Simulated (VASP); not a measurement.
SbW2: equilibrium volume by level of theory

```cif
data_structure
_symmetry_space_group_name_H-M 'Fm-3m'
_symmetry_Int_Tables_number 225
_cell_length_a 6.2660
_cell_length_b 6.2660
_cell_length_c 6.2660
_cell_angle_alpha 90.000
_cell_angle_beta 90.000
_cell_angle_gamma 90.000
_cell_volume 246.02
loop_
_atom_site_label
_atom_site_type_symbol
_atom_site_symmetry_multiplicity
_atom_site_Wyckoff_symbol
_atom_site_fract_x
_atom_site_fract_y
_atom_site_fract_z
_atom_site_occupancy
Sb1 Sb 4 b 0.50000 0.00000 0.00000 1
W1 W 8 c 0.25000 0.75000 0.75000 1
```

The cell comes from a database or a generator and needn't be the stable form of this composition.

```tsv
rung	level	program and potentials	cutoff (eV)	k mesh	smearing	equilibrium volume (Å³/atom)	notes
LDA	LDA	VASP, LDA PAW files Sb, W_sv, 600 eV	600	7 × 7 × 7	fermi-dirac 0.05	19.58	-
GGA	AM05	VASP, PBE PAW files Sb, W_sv, 600 eV	600	7 × 7 × 7	fermi-dirac 0.05	19.81	potentials made for PBE
GGA	BLYP	VASP, PBE PAW files Sb, W_sv, 600 eV	600	7 × 7 × 7	fermi-dirac 0.05	21.55	potentials made for PBE
GGA	PBE	VASP, PBE PAW files Sb, W_sv, 600 eV	600	7 × 7 × 7	methfessel-paxton 0.1	20.52	-
GGA	PBEsol	VASP, PBE PAW files Sb, W_sv, 600 eV	600	7 × 7 × 7	fermi-dirac 0.05	19.92	potentials made for PBE
GGA	PW91	VASP, PBE PAW files Sb, W_sv, 600 eV	600	7 × 7 × 7	fermi-dirac 0.05	20.63	potentials made for PBE
non-local van der Waals functional	rev-vdW-DF2	VASP, PBE PAW files Sb, W_sv, 600 eV	600	7 × 7 × 7	fermi-dirac 0.05	20.29	potentials made for PBE
non-local van der Waals functional	vdW-DF-cx	VASP, PBE PAW files Sb, W_sv, 600 eV	600	7 × 7 × 7	fermi-dirac 0.05	20.05	potentials made for PBE
```

Task: relaxation of cell and atoms. All rows: no spin polarisation. Smearing widths are in eV. For a metal such meshes aren't converged. Meshes are those of the run's cell of 3 atoms unless a note names another. Relaxations stop with up to 0.15 GPa left, so their last digit isn't settled. Runs on faulty files or with known faults for this quantity aren't shown. No row holds spin-orbit coupling.

By rung: LDA 19.58; GGA 19.81 to 21.55; non-local van der Waals functional 20.05 to 20.29 (Å³/atom).

Timing: 8 timed runs behind this (inputs of 3 atoms) took 35 s to 3.6 min of wall time each (median 57 s), on one MPI rank of Intel Xeon 6975P-C (Granite Rapids). Among them: PBE cell relaxation, 35 s; PW91 cell relaxation, 46 s; LDA cell relaxation, 56 s; AM05 cell relaxation, 58 s; vdW-DF-cx cell relaxation, 3.4 min; rev-vdW-DF2 cell relaxation, 3.6 min. Launch command: `mpirun -np 1 vasp_std > vasp.out`. This isn't a like-for-like benchmark. The hosts were shared with other jobs.

Checking the settings:

The output of the VASP runs behind these results holds a warning:

```
Your highest band is occupied at some k-points! Unless you are
performing a calculation for an insulator or semiconductor, without
unoccupied bands, you have included TOO FEW BANDS!! Please increase
the parameter NBANDS in file INCAR to ensure that the highest band
is unoccupied at all k-points. It is always recommended to include
a few unoccupied bands to accelerate the convergence of
molecular-dynamics runs (even for insulators or semiconductors),
since the presence of unoccupied bands improves wavefunction
prediction and helps to suppress 'band-crossings'.
```

With so few bands the highest one wasn't always empty. A run without an empty band can't tell whether further states should be occupied, and if they should, its results are off.

The runs in the next table were repeated with the change shown and all else as before. The warning no longer appears.

| run | change | quantity | first run | second run |
| --- | --- | --- | --- | --- |
| SbW2, AM05, 7×7×7 mesh | NBANDS default → 28 | relaxed volume per atom (Å³) | 19.81 | 19.80 |
| SbW2, LDA, 7×7×7 mesh | NBANDS default → 28 | relaxed volume per atom (Å³) | 19.58 | 19.59 |
| SbW2, PBEsol, 7×7×7 mesh | NBANDS default → 28 | relaxed volume per atom (Å³) | 19.92 | 19.92 |
| SbW2, BLYP, 7×7×7 mesh | NBANDS default → 28 | relaxed volume per atom (Å³) | 21.55 | 21.55 |
| SbW2, vdW-DF-cx, 7×7×7 mesh | NBANDS default → 28 | relaxed volume per atom (Å³) | 20.05 | 20.05 |
| SbW2, rev-vdW-DF2, 7×7×7 mesh | NBANDS default → 28 | relaxed volume per atom (Å³) | 20.29 | 20.29 |
| SbW2, PBE, 7×7×7 mesh | NBANDS default → 28 | relaxed volume per atom (Å³) | 20.52 | 20.52 |
| SbW2, PW91, 7×7×7 mesh | NBANDS default → 28 | relaxed volume per atom (Å³) | 20.63 | 20.63 |

The values in the table hardly move, which could only be known by checking.

All runs used VASP 6.6.1, the later ones in a build with local bug fixes. The second runs took 46 s to 18 min each on one core of an Intel Xeon, on a shared host.
